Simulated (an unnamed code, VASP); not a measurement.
# TiS2: VASP beside the unnamed code

One calculation is typed for both programs; each brings its own data sets. How far apart do they land? The cell is taken from a series of runs on this material, whose earlier steps may have relaxed, scaled, displaced or heated it; both programs get it as it stands.

Program: the unnamed code. Level of theory: plane waves, with VASP 6.6.1 beside it; LDA. Results are calculated unless marked as measured.

## Step 1: The structure

The cell holds 3 atoms: 1 Ti and 2 S. Cell: a = 3.420 Å, b = 3.420 Å, c = 29.504 Å, α = 90.0°, β = 90.0°, γ = 120.0°. Vacuum lies along c.

## Step 2: VASP: zone-centre phonons, LDA, pair 1

Second derivatives magnify differences that forces hide, and they need a tight electronic threshold.

Lines of VASP's logs that name or quote its potential files are left out.

Input file INCAR:

```
SYSTEM = TiS2
PREC = Accurate
ENCUT = 500
EDIFF = 1E-08
NELM = 120
ISMEAR = 1
SIGMA = 0.2
LREAL = .FALSE.
ALGO = Normal
GGA = CA
NBANDS = 18
LASPH = .TRUE.
LORBIT = 11
LWAVE = .FALSE.
LCHARG = .FALSE.
ISIF = 2
LDIPOL = .TRUE.
IDIPOL = 3
DIPOL = 0.5 0.5 0.339
LVHAR = .TRUE.
IBRION = 8
GGA_COMPAT = .FALSE.
EFERMI = MIDGAP
NELMDL = -8
KPAR = 2
```

Input file POSCAR:

```
TiS2
1.0
    3.4197026617      0.0000000000      0.0000000000
   -1.7098513308      2.9615493784      0.0000000000
    0.0000000000      0.0000000000     29.5040000000
Ti S
1 2
Direct
    0.0000000000      0.0000000000      0.3389370933
    0.3333333333      0.6666666667      0.3854242765
    0.6666666667      0.3333333333      0.2924499101
```

Input file KPOINTS:

```
Automatic mesh
0
Gamma
15 15 1
0 0 0
```

PAW data sets: Ti_sv and S (LDA family, release 64).

Run with:

```bash
$ mpirun -np 2 vasp_std
```

Numbers of over 12 decimals in the logs are rounded to 6 here.

What it wrote:

```text
[banner, memory and clock lines left out]
running    2 mpi-ranks, on    1 nodes
 distrk:  each k-point on    1 cores,    2 groups
 distr:  one band on    1 cores,    1 groups

 POSCAR found type information on POSCAR TiS
 POSCAR found :  2 types and       3 ions
 LDA part: xc-table for (Slater(with rela. corr.)+CA(PZ))
 , standard interpolation
 POSCAR, INCAR and KPOINTS ok, starting setup
 FFT: planning ... GRIDC
 FFT: planning ... GRID_SOFT
 FFT: planning ... GRID
 WAVECAR not read
 entering main loop
       N       E                     dE             d eps       ncg     rms          rms(c)
DAV:   1     0.172934037606E+03    0.17293E+03   -0.10460E+04  1196   0.971E+02
DAV:   2     0.199803681811E+01   -0.17094E+03   -0.16656E+03  1264   0.241E+02
DAV:   3    -0.243057439294E+02   -0.26304E+02   -0.26209E+02  1658   0.869E+01
DAV:   4    -0.254739277551E+02   -0.11682E+01   -0.11661E+01  1378   0.184E+01
DAV:   5    -0.255608873755E+02   -0.86960E-01   -0.86940E-01  1522   0.385E+00
DAV:   6    -0.255617686909E+02   -0.88132E-03   -0.88127E-03  1366   0.493E-01
DAV:   7    -0.255618052416E+02   -0.36551E-04   -0.36551E-04  1540   0.816E-02
DAV:   8    -0.255618055376E+02   -0.29596E-06   -0.29598E-06  1408   0.869E-03    0.146E+01
DAV:   9    -0.227604432711E+02    0.28014E+01   -0.28386E+01  1296   0.465E+01    0.105E+01
DAV:  10    -0.222117536339E+02    0.54869E+00   -0.16749E+01  1274   0.321E+01    0.610E+00
DAV:  11    -0.219003371896E+02    0.31142E+00   -0.42648E+00  1076   0.172E+01    0.304E+00
DAV:  12    -0.217950152298E+02    0.10532E+00   -0.51730E-01  1124   0.599E+00    0.860E-01
DAV:  13    -0.217908056279E+02    0.42096E-02   -0.23064E-02  1254   0.114E+00    0.570E-01
DAV:  14    -0.217939694868E+02   -0.31639E-02   -0.12608E-02  1250   0.704E-01    0.536E-01
[...]
DAV:  26    -0.217898378968E+02   -0.17475E-05   -0.36672E-08  1166   0.917E-04    0.439E-04
DAV:  27    -0.217898410652E+02   -0.31684E-05   -0.21924E-07  1098   0.277E-03    0.791E-04
DAV:  28    -0.217898414828E+02   -0.41763E-06   -0.29065E-08  1046   0.154E-03    0.378E-04
DAV:  29    -0.217898418029E+02   -0.32001E-06   -0.85927E-09   876   0.515E-04    0.130E-04
DAV:  30    -0.217898418585E+02   -0.55675E-07   -0.94783E-10   776   0.205E-04    0.122E-04
DAV:  31    -0.217898418885E+02   -0.29941E-07   -0.16858E-10   600   0.128E-04    0.786E-05
DAV:  32    -0.217898418993E+02   -0.10873E-07    0.20403E-11   630   0.906E-05    0.164E-05
DAV:  33    -0.217898419011E+02   -0.17571E-08    0.20905E-10   630   0.468E-05
   1 F= -.21789842E+02 E0= -.21790975E+02  d E =0.339818E-02
 Linear response reoptimize wavefunctions to high precision
DAV:   1    -0.217898419038E+02   -0.27380E-08    0.21310E-10   740   0.424E-05
DAV:   2    -0.217898419039E+02   -0.72760E-10    0.24902E-10   642   0.138E-05
 Linear response DOF=           4
 Linear response progress:
  Degree of freedom:   1/  4
       N       E                     dE             d eps       ncg     rms          rms(c)
RMM:   1    -0.693790377174E+00   -0.69379E+00    0.15441E+01  2323   0.127E+02
RMM:   2    -0.671176970151E+00    0.22613E-01   -0.28763E-01  3926   0.439E+00    0.246E-01
RMM:   3    -0.668357179072E+00    0.28198E-02   -0.23504E-02  4624   0.993E-01    0.128E-01
RMM:   4    -0.668266328416E+00    0.90851E-04   -0.15000E-02  5284   0.491E-01    0.349E-02
RMM:   5    -0.669467264194E+00   -0.12009E-02   -0.13685E-03  5594   0.187E-01    0.166E-02
RMM:   6    -0.670025655040E+00   -0.55839E-03   -0.37842E-04  5618   0.826E-02    0.741E-03
RMM:   7    -0.670157216964E+00   -0.13156E-03   -0.81717E-05  5473   0.425E-02    0.482E-03
RMM:   8    -0.670239837718E+00   -0.82621E-04   -0.32611E-05  5656   0.228E-02    0.916E-04
RMM:   9    -0.670232692107E+00    0.71456E-05   -0.24813E-05  6088   0.132E-02    0.522E-04
RMM:  10    -0.670241993134E+00   -0.93010E-05   -0.17052E-05  6044   0.789E-03    0.188E-04
RMM:  11    -0.670247969690E+00   -0.59766E-05   -0.12669E-05  6056   0.510E-03    0.158E-04
RMM:  12    -0.670248182252E+00   -0.21256E-06   -0.93619E-06  6114   0.355E-03    0.792E-05
RMM:  13    -0.670250125013E+00   -0.19428E-05   -0.71851E-06  5956   0.271E-03    0.308E-05
RMM:  14    -0.670249272868E+00    0.85215E-06   -0.62614E-06  6108   0.218E-03    0.511E-05
RMM:  15    -0.670249305326E+00   -0.32458E-07   -0.53221E-06  6181   0.181E-03    0.713E-05
RMM:  16    -0.670250127898E+00   -0.82257E-06   -0.36803E-06  5820   0.156E-03    0.608E-05
RMM:  17    -0.670249931194E+00    0.19670E-06   -0.34917E-06  6136   0.137E-03    0.745E-05
RMM:  18    -0.670250300765E+00   -0.36957E-06   -0.32042E-06  5328   0.123E-03    0.640E-05
 first order change of Fermi-energy   0.16590E-02
 force on displaced ion       1 direction 1 :  -1.901   0.000   0.000
 Linear response progress:
  Degree of freedom:   2/  4
       N       E                     dE             d eps       ncg     rms          rms(c)
RMM:   1    -0.790175453544E+00   -0.79018E+00    0.18720E+01   976   0.127E+02
RMM:   2    -0.807085808343E+00   -0.16910E-01   -0.24958E-01  1672   0.371E+00    0.497E-01
RMM:   3    -0.785562673772E+00    0.21523E-01   -0.68458E-02  1877   0.133E+00    0.378E-01
RMM:   4    -0.779527603342E+00    0.60351E-02   -0.17425E-02  1855   0.590E-01    0.113E-01
RMM:   5    -0.779664273885E+00   -0.13667E-03   -0.33155E-03  2044   0.292E-01    0.749E-02
RMM:   6    -0.779873518168E+00   -0.20924E-03   -0.98496E-04  2210   0.119E-01    0.710E-02
RMM:   7    -0.780310214423E+00   -0.43670E-03   -0.20177E-04  2119   0.588E-02    0.288E-02
RMM:   8    -0.780911534502E+00   -0.60132E-03   -0.14663E-04  1967   0.491E-02    0.240E-02
RMM:   9    -0.780902383377E+00    0.91511E-05   -0.48979E-05  2160   0.265E-02    0.156E-02
RMM:  10    -0.780968509421E+00   -0.66126E-04   -0.59272E-05  2011   0.247E-02    0.712E-03
RMM:  11    -0.781112410821E+00   -0.14390E-03   -0.32812E-05  2102   0.156E-02    0.328E-03
RMM:  12    -0.781189990614E+00   -0.77580E-04   -0.28195E-05  2115   0.110E-02    0.179E-03
RMM:  13    -0.781230812688E+00   -0.40822E-04   -0.19846E-05  2168   0.789E-03    0.597E-04
RMM:  14    -0.781236170593E+00   -0.53579E-05   -0.14972E-05  2166   0.625E-03    0.700E-04
[...]
RMM:  27    -0.781213177363E+00   -0.26909E-07   -0.17434E-06  2334   0.688E-04    0.659E-05
RMM:  28    -0.781213178699E+00   -0.13362E-08   -0.10689E-06  2279   0.608E-04    0.119E-04
RMM:  29    -0.781213165747E+00    0.12952E-07   -0.99463E-07  2331   0.541E-04    0.152E-04
RMM:  30    -0.781213172552E+00   -0.68050E-08   -0.51598E-07  2138   0.484E-04    0.178E-04
RMM:  31    -0.781213179706E+00   -0.71541E-08   -0.37719E-07  2038   0.436E-04    0.197E-04
RMM:  32    -0.781213184084E+00   -0.43782E-08   -0.15541E-07  1917   0.394E-04    0.219E-04
RMM:  33    -0.781213185524E+00   -0.14395E-08   -0.21586E-07  1882   0.356E-04    0.237E-04
RMM:  34    -0.781213189294E+00   -0.37703E-08    0.72207E-08  1708   0.323E-04    0.253E-04
 first order change of Fermi-energy   0.17176E+00
 force on displaced ion       1 direction 3 :  -0.000   0.000 -34.147
 Linear response progress:
  Degree of freedom:   3/  4
       N       E                     dE             d eps       ncg     rms          rms(c)
RMM:   1    -0.115299307636E+00   -0.11530E+00   -0.17301E-01 10028   0.199E+00
RMM:   2    -0.978384632190E-01    0.17461E-01   -0.11985E-02  7904   0.651E-01    0.116E-01
RMM:   3    -0.983945743685E-01   -0.55611E-03   -0.14055E-03  8650   0.215E-01    0.531E-02
RMM:   4    -0.988257256816E-01   -0.43115E-03   -0.56772E-04  9742   0.101E-01    0.207E-02
RMM:   5    -0.989883895375E-01   -0.16266E-03   -0.12063E-04 10323   0.464E-02    0.979E-03
RMM:   6    -0.989561388674E-01    0.32251E-04   -0.27569E-05 10252   0.209E-02    0.407E-03
RMM:   7    -0.989687484634E-01   -0.12610E-04   -0.29098E-05 10214   0.107E-02    0.185E-03
RMM:   8    -0.989750572755E-01   -0.63088E-05    0.10896E-05 10417   0.565E-03    0.116E-03
RMM:   9    -0.989756070772E-01   -0.54980E-06   -0.63410E-06 10819   0.307E-03    0.242E-04
RMM:  10    -0.989752722645E-01    0.33481E-06    0.22430E-06 10830   0.159E-03    0.117E-04
RMM:  11    -0.989753169018E-01   -0.44637E-07   -0.42869E-06 10908   0.889E-04    0.113E-04
RMM:  12    -0.989749624620E-01    0.35444E-06    0.81983E-08 10926   0.488E-04    0.526E-05
RMM:  13    -0.989750033511E-01   -0.40889E-07   -0.17245E-06 10786   0.292E-04    0.256E-05
RMM:  14    -0.989750124773E-01   -0.91263E-08   -0.74781E-08 10971   0.169E-04    0.934E-06
 first order change of Fermi-energy   0.32339E-03
 force on displaced ion       2 direction 1 :  -4.033   0.000   0.002
 Linear response progress:
  Degree of freedom:   4/  4
       N       E                     dE             d eps       ncg     rms          rms(c)
RMM:   1    -0.189868444348E+00   -0.18987E+00   -0.33141E-01  2114   0.287E+00
RMM:   2    -0.141980389192E+00    0.47888E-01   -0.27938E-02  1981   0.805E-01    0.274E-01
RMM:   3    -0.139229794956E+00    0.27506E-02   -0.12162E-02  2025   0.471E-01    0.191E-01
RMM:   4    -0.138322919250E+00    0.90688E-03   -0.16956E-03  1858   0.279E-01    0.707E-02
RMM:   5    -0.138494973648E+00   -0.17205E-03   -0.62933E-04  1951   0.167E-01    0.713E-02
RMM:   6    -0.138600789639E+00   -0.10582E-03   -0.33297E-04  2082   0.107E-01    0.342E-02
RMM:   7    -0.138764502717E+00   -0.16371E-03   -0.12420E-04  2365   0.555E-02    0.140E-02
RMM:   8    -0.138856569188E+00   -0.92066E-04   -0.34532E-05  2357   0.269E-02    0.421E-03
RMM:   9    -0.138903031879E+00   -0.46463E-04   -0.26491E-05  2439   0.130E-02    0.271E-03
RMM:  10    -0.138946067639E+00   -0.43036E-04   -0.18836E-05  2289   0.699E-03    0.149E-03
RMM:  11    -0.138968681300E+00   -0.22614E-04   -0.15625E-05  2290   0.415E-03    0.582E-04
RMM:  12    -0.138996274507E+00   -0.27593E-04   -0.80318E-06  2191   0.309E-03    0.458E-04
RMM:  13    -0.138999975521E+00   -0.37010E-05   -0.73641E-06  2296   0.192E-03    0.268E-04
RMM:  14    -0.139001972209E+00   -0.19967E-05   -0.48554E-06  2364   0.111E-03    0.154E-04
[...]
RMM:  21    -0.138996140945E+00    0.11855E-06   -0.32241E-07  2326   0.546E-05    0.558E-06
RMM:  22    -0.138996145543E+00   -0.45981E-08   -0.26381E-07  2494   0.364E-05    0.452E-06
RMM:  23    -0.138996183160E+00   -0.37617E-07   -0.56321E-08  2378   0.287E-05    0.247E-06
RMM:  24    -0.138996201709E+00   -0.18549E-07   -0.17563E-07  2402   0.238E-05    0.152E-06
RMM:  25    -0.138996249759E+00   -0.48050E-07   -0.16992E-08  2265   0.220E-05    0.744E-07
RMM:  26    -0.138996285142E+00   -0.35383E-07   -0.15241E-07  2253   0.206E-05    0.774E-07
RMM:  27    -0.138996306585E+00   -0.21442E-07    0.14958E-08  2214   0.191E-05    0.599E-07
RMM:  28    -0.138996315861E+00   -0.92762E-08   -0.78934E-08  2111   0.187E-05    0.330E-07
 first order change of Fermi-energy  -0.63982E+00
 force on displaced ion       2 direction 3 :  -0.000   0.000  -4.268
 Linear response finished
```

Hardware: 2 MPI ranks of AMD EPYC 9R45 (Zen 5), shared host.

From OUTCAR (step 2):

```text
ion  position               nearest neighbor table
   1  0.000  0.000  0.339-   2 2.40   3 2.40   2 2.40   3 2.40   3 2.40   2 2.40
   2  0.333  0.667  0.385-   1 2.40   1 2.40   1 2.40
   3  0.667  0.333  0.292-   1 2.40   1 2.40   1 2.40

  LATTYP: Found a hexagonal cell.
 ALAT       =     3.4197026617
 C/A-ratio  =     8.6276506816

 Subroutine GETGRP returns: Found 12 space group operations
 (whereof  6 operations were pure point group operations)

The static configuration has the point symmetry C_3v.
 The point group associated with its full space group is D_3d.

 Found     27 irreducible k-points:

   k-points           NKPTS =     27   k-points in BZ     NKDIM =     27   number of bands    NBANDS=     18

   dimension x,y,z NGX =    28 NGY =   28 NGZ =  216
   dimension x,y,z NGXF=    56 NGYF=   56 NGZF=  432

   ENCUT  =  500.0 eV  36.75 Ry    6.06 a.u.   6.23  6.23 53.79*2*pi/ulx,y,z

   NELECT =      24.0000    total number of electrons

 k-points in reciprocal lattice and weights: Automatic mesh
   0.00000000  0.00000000  0.00000000       0.004
   0.06666667  0.00000000  0.00000000       0.027
   0.13333333 -0.00000000  0.00000000       0.027
   0.20000000  0.00000000  0.00000000       0.027
   0.26666667 -0.00000000  0.00000000       0.027
   0.33333333  0.00000000  0.00000000       0.027
   0.40000000  0.00000000  0.00000000       0.027
   0.46666667  0.00000000  0.00000000       0.027
   0.06666667  0.06666667  0.00000000       0.027
[...]
0.33333333  0.26666667  0.00000000       0.053
   0.33333333  0.33333333  0.00000000       0.009

 dipolmoment           0.000000      0.000000      0.000000 electrons x Angstroem

 average (electrostatic) potential at core
       1 -85.4803       2 -95.3563       3 -95.3563

  Total       -1.6768127     -1.6768127      0.0184236     -0.0000000     -0.0000000      0.0000000
  in kB       -8.9909776     -8.9909776      0.0987864     -0.0000000     -0.0000000      0.0000000
  external PRESSURE =      -5.9610563 kB  Pullay stress =       0.0000000 kB

  energy-cutoff  :      500.00
  volume of cell :      298.81
      direct lattice vectors                 reciprocal lattice vectors
     3.419702662  0.000000000  0.000000000     0.292423084  0.168830546  0.000000000
    -1.709851331  2.961549378  0.000000000     0.000000000  0.337661093  0.000000000
     0.000000000  0.000000000 29.504000000     0.000000000  0.000000000  0.033893709

 POSITION                                       TOTAL-FORCE (eV/Angst)
 -----------------------------------------------------------------------------------
      0.00000      0.00000     10.00000         0.000000      0.000000     -0.000000
     -0.00000      1.97437     11.37156         0.000000     -0.000000      0.016414
      1.70985      0.98718      8.62844        -0.000000      0.000000     -0.016414
 -----------------------------------------------------------------------------------
    total drift:                               -0.000000     -0.000000      0.000021

 Eigenvectors and eigenvalues of the dynamical matrix
 ----------------------------------------------------

   1 f  =   13.793594 THz    86.667709 2PiTHz  460.104780 cm-1    57.045697 meV
             X         Y         Z           dx          dy          dz
      0.000000  0.000000 10.000000     0.000000   -0.000000    0.965343
     -0.000000  1.974366 11.371558     0.000000   -0.000000   -0.184543
      1.709851  0.987183  8.628442    -0.000000    0.000000   -0.184543

   2 f  =    9.652297 THz    60.647171 2PiTHz  321.965973 cm-1    39.918675 meV
             X         Y         Z           dx          dy          dz
      0.000000  0.000000 10.000000     0.000000   -0.000000   -0.000000
     -0.000000  1.974366 11.371558     0.000000   -0.000000   -0.707107
      1.709851  0.987183  8.628442    -0.000000    0.000000    0.707107

   3 f  =    7.367908 THz    46.293932 2PiTHz  245.766960 cm-1    30.471206 meV
             X         Y         Z           dx          dy          dz
      0.000000  0.000000 10.000000    -0.000000   -0.000000   -0.000000
     -0.000000  1.974366 11.371558    -0.590433   -0.389088   -0.000000
      1.709851  0.987183  8.628442     0.590433    0.389088    0.000000

   4 f  =    7.367908 THz    46.293932 2PiTHz  245.766960 cm-1    30.471206 meV
             X         Y         Z           dx          dy          dz
      0.000000  0.000000 10.000000     0.000000    0.000000   -0.000000
     -0.000000  1.974366 11.371558     0.389088   -0.590433    0.000000
      1.709851  0.987183  8.628442    -0.389088    0.590433   -0.000000

   5 f  =    4.111466 THz    25.833102 2PiTHz  137.143739 cm-1    17.003649 meV
             X         Y         Z           dx          dy          dz
      0.000000  0.000000 10.000000     0.632698    0.416936   -0.000000
     -0.000000  1.974366 11.371558    -0.385305   -0.253908    0.000000
      1.709851  0.987183  8.628442    -0.385305   -0.253908   -0.000000

   6 f  =    4.111466 THz    25.833102 2PiTHz  137.143739 cm-1    17.003649 meV
             X         Y         Z           dx          dy          dz
      0.000000  0.000000 10.000000    -0.416936    0.632698    0.000000
     -0.000000  1.974366 11.371558     0.253908   -0.385305    0.000000
      1.709851  0.987183  8.628442     0.253908   -0.385305    0.000000

   7 f/i=    0.006634 THz     0.041686 2PiTHz    0.221303 cm-1     0.027438 meV
             X         Y         Z           dx          dy          dz
      0.000000  0.000000 10.000000    -0.550015    0.351201   -0.000000
     -0.000000  1.974366 11.371558    -0.451582    0.288348   -0.000000
      1.709851  0.987183  8.628442    -0.451582    0.288348   -0.000000

   8 f/i=    0.006634 THz     0.041686 2PiTHz    0.221303 cm-1     0.027438 meV
             X         Y         Z           dx          dy          dz
      0.000000  0.000000 10.000000    -0.351201   -0.550015    0.000000
     -0.000000  1.974366 11.371558    -0.288348   -0.451582    0.000000
      1.709851  0.987183  8.628442    -0.288348   -0.451582    0.000000

   9 f/i=    6.638507 THz    41.710969 2PiTHz  221.436757 cm-1    27.454646 meV
             X         Y         Z           dx          dy          dz
      0.000000  0.000000 10.000000     0.000000   -0.000000   -0.260983
     -0.000000  1.974366 11.371558     0.000000   -0.000000   -0.682601
      1.709851  0.987183  8.628442     0.000000   -0.000000   -0.682601

 ELASTIC MODULI CONTR FROM IONIC RELAXATION (kBar)
 Direction    XX          YY          ZZ          XY          YZ          ZX
 --------------------------------------------------------------------------------
 XX         -98.6139    -77.7478   -152.6162     -0.0000     40.4394      0.0000
 YY         -77.7478    -98.6139   -152.6162     -0.0000    -40.4394     -0.0000
 ZZ        -152.6162   -152.6162   -264.1354     -0.0000     -0.0000     -0.0000
 XY          -0.0000     -0.0000     -0.0000    -10.4330     -0.0000     35.1192
 YZ          40.4394    -40.4394     -0.0000     -0.0000   -156.7465     -0.0000
 ZX           0.0000     -0.0000     -0.0000     35.1192     -0.0000   -118.2165
 --------------------------------------------------------------------------------

 vacuum level on the upper side and lower side of the slab         2.160         2.160
```

This run has no spin polarisation, so a moment on Ti, if there is one, isn't seen. The gap is read on the k-mesh alone, so it is an upper bound where the band edges lie off the mesh. Energies printed during the response cycles are not total energies of the cell. The gap is under twice the smearing width, so the edge states are partly filled and the run can't tell a small gap from a semimetal. Methfessel-Paxton smearing is not meant for a cell with a gap.

## Correction: the dipole correction in a response run

The input of VASP's phonon run in step 2 combines linear response (IBRION = 8) with the dipole correction (LDIPOL). VASP doesn't warn of that, but in this version the combination can spoil the modes that move atoms along the normal. The modes show it: a free slab can be moved in any direction at no cost, so three of them must be zero, yet only two lie within 10 cm⁻¹ of zero.

The rerun leaves the dipole correction out. Changes to INCAR:

```diff
-LDIPOL = .TRUE.
-IDIPOL = 3
-DIPOL = 0.5 0.5 0.339
-LVHAR = .TRUE.
-KPAR = 2
+KPAR = 4
```

KPAR shares the k points among the ranks. The runs of the test:

| run | LDIPOL |
| --- | --- |
| first run | on |
| rerun | off |
| finite displacements | on |

The modes in cm⁻¹, with imaginary ones negative and each column sorted, so that a row need not be the same vibration throughout:

| no. | first run | rerun | finite displacements |
| --- | --- | --- | --- |
| 1 | -221.4 | -0.2 | -0.2 |
| 2 | -0.2 | 0.0 | -0.2 |
| 3 | -0.2 | 0.0 | -0.1 |
| 4 | 137.1 | 136.9 | 137.3 |
| 5 | 137.1 | 136.9 | 137.3 |
| 6 | 245.8 | 245.7 | 245.5 |
| 7 | 245.8 | 245.7 | 245.5 |
| 8 | 322.0 | 321.8 | 321.8 |
| 9 | 460.1 | 363.4 | 363.9 |

Finite displacements (IBRION = 6) are an independent check, and do work with the dipole correction. Row by row, the rerun and that check differ by at most 0.6 cm⁻¹. Differences are taken before rounding. The first run was on 2 MPI ranks of AMD EPYC 9R45 (Zen 5), shared host. The new runs used another build of VASP 6.6.1, on 4 MPI ranks of AMD EPYC (Zen 3) in a virtual machine, shared host.

Row by row, the first run and the rerun differ most at no. 1 (-221.4 against -0.2 cm⁻¹) and no. 9 (460.1 against 363.4 cm⁻¹). These values supersede the first ones. Other numbers and conclusions above still rest on the first settings, and may be off too.

(Part 1 of 2 ends here.)

[Lines on the potential files, build, host, timing and source positions are cut from VASP's logs without a mark.]

[Logs are printed without paths, hosts, clocks, repeated set-up lines and the standing remarks that a program may print on its own settings, such as how far it seeks lower states.]

[Hosts, paths, dates, database ids (printed as entryN), source tags and the programs' standing remarks are cut or masked in the printed files.]

[VASP runs that did not converge can be left out without a line of their own.]
